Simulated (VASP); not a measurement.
Here is a VASP 6.6.1 calculation.

File INCAR:

```
SYSTEM = CdSe
PREC = Accurate
ENCUT = 520
EDIFF = 1E-6
ISMEAR = 0
SIGMA = 0.05
LREAL = .False.
LASPH = .True.
NELM = 80
ALGO = Normal
ISIF = 2
LWAVE = .False.
LCHARG = .True.
LDIPOL = .True.
IDIPOL = 3
DIPOL = 0.5 0.5 0.500
GGA = PS
LVHAR = .True.
LVACPOTAV = .True.
KPAR = 8
```

KPOINTS

```
Automatic mesh
0
Gamma
  6 4 1
  0 0 0
```

The input POSCAR:

```
CdSe
1.0
    4.3000000000      0.0000000000      0.0000000000
    0.0000000000      7.0200000000      0.0000000000
    0.0000000000      0.0000000000     17.4130307866
Cd Se
8 8
Direct
    0.0000000001      0.0000000000      0.1435706415
    0.5000000000      0.5000000000      0.2148565132
    0.5000000001      0.0000000000      0.3574282565
    1.0000000000      0.5000000000      0.4287141283
    0.0000000001      0.0000000000      0.5712858717
    0.5000000000      0.5000000000      0.6425717435
    0.5000000001      0.0000000000      0.7851434868
    1.0000000000      0.5000000000      0.8564293585
    0.0000000001      0.3850000000      0.1435706415
    0.5000000000      0.8850000000      0.2148565132
    0.5000000001      0.3850000000      0.3574282565
    1.0000000000      0.8850000000      0.4287141283
    0.0000000001      0.3850000000      0.5712858717
    0.5000000000      0.8850000000      0.6425717435
    0.5000000001      0.3850000000      0.7851434868
    1.0000000000      0.8850000000      0.8564293585
```

Potentials or basis: VASP PAW PBE potentials, release 64 (Cd, Se).

The run is started by

```bash
$ cat potpaw_PBE.64/Cd/POTCAR potpaw_PBE.64/Se/POTCAR > POTCAR
$ mpirun -np 8 vasp_std > vasp.out
```

Question: Predict the largest force.

Answer: 1.224 eV/Å.

Question: Estimate the band gap on the k mesh.

Answer: 0.38 eV, direct.

Forces in eV/Å, atoms in the order of the input:
```
Cd   0.000  1.019  0.677
Cd   0.000 -0.183 -0.214
Cd   0.000  0.446  0.190
Cd   0.000  0.213 -0.093
Cd   0.000  0.213  0.093
Cd   0.000  0.446 -0.190
Cd   0.000 -0.183  0.214
Cd   0.000  1.019 -0.677
Se   0.000 -0.412 -0.485
Se   0.000 -0.532 -0.602
Se   0.000 -0.266  0.222
Se   0.000 -0.285 -0.155
Se   0.000 -0.285  0.155
Se   0.000 -0.266 -0.222
Se   0.000 -0.532  0.602
Se   0.000 -0.412  0.485
```

Caveat: the PAW data sets were made with another functional, which shifts forces and pressure a little. Expect the measured gap to be larger: semilocal functionals such as PBEsol lack the derivative discontinuity.

The VASP run behind this took 3.4 min (wall time) on 8 MPI ranks of Intel Xeon Platinum 8488C (Sapphire Rapids). The host was shared with other jobs.

A second look at the settings:

The output of the VASP run above holds a warning:

```
The minimum charge density times volume of the cell along the axis
of the dipole correction is larger 1E-1, which could mean that your
workfunction is not accurate as there is no field free region in
your cell. Please consider either increasing the size of your cell
along the dipole correction (vacuum dimension) or perhaps
increasing the precision of your calculation.
```

The vacuum is too thin. The density hasn't died away where the dipole correction puts its step in the potential, so the correction isn't reliable.

The run was repeated with 8 Å more vacuum around the slab, and nothing else changed.

The warning no longer appears.

|  | first run | second run |
| --- | --- | --- |
| gap on the k mesh (eV) | 0.38 | 0.48 |
| energy per atom, σ → 0 (eV) | -2.9517 | -2.9458 |
| largest force on an atom (eV/Å) | 1.224 | 1.312 |

With the change the largest force rises by 0.088 eV/Å and the energy per atom rises by 0.0059 eV. As far as this setting goes, the second run's values are the better ones. The other settings are as before, and weren't tested. A separate warning, that VASP found no points to average the vacuum level over, does appear in the second run's output, so the level should be checked against the potential.

Both runs used VASP 6.6.1, the later one in a build with local bug fixes that don't change this comparison. The second took 33 min on one core of an Intel Xeon Platinum 8375C, on a shared host.
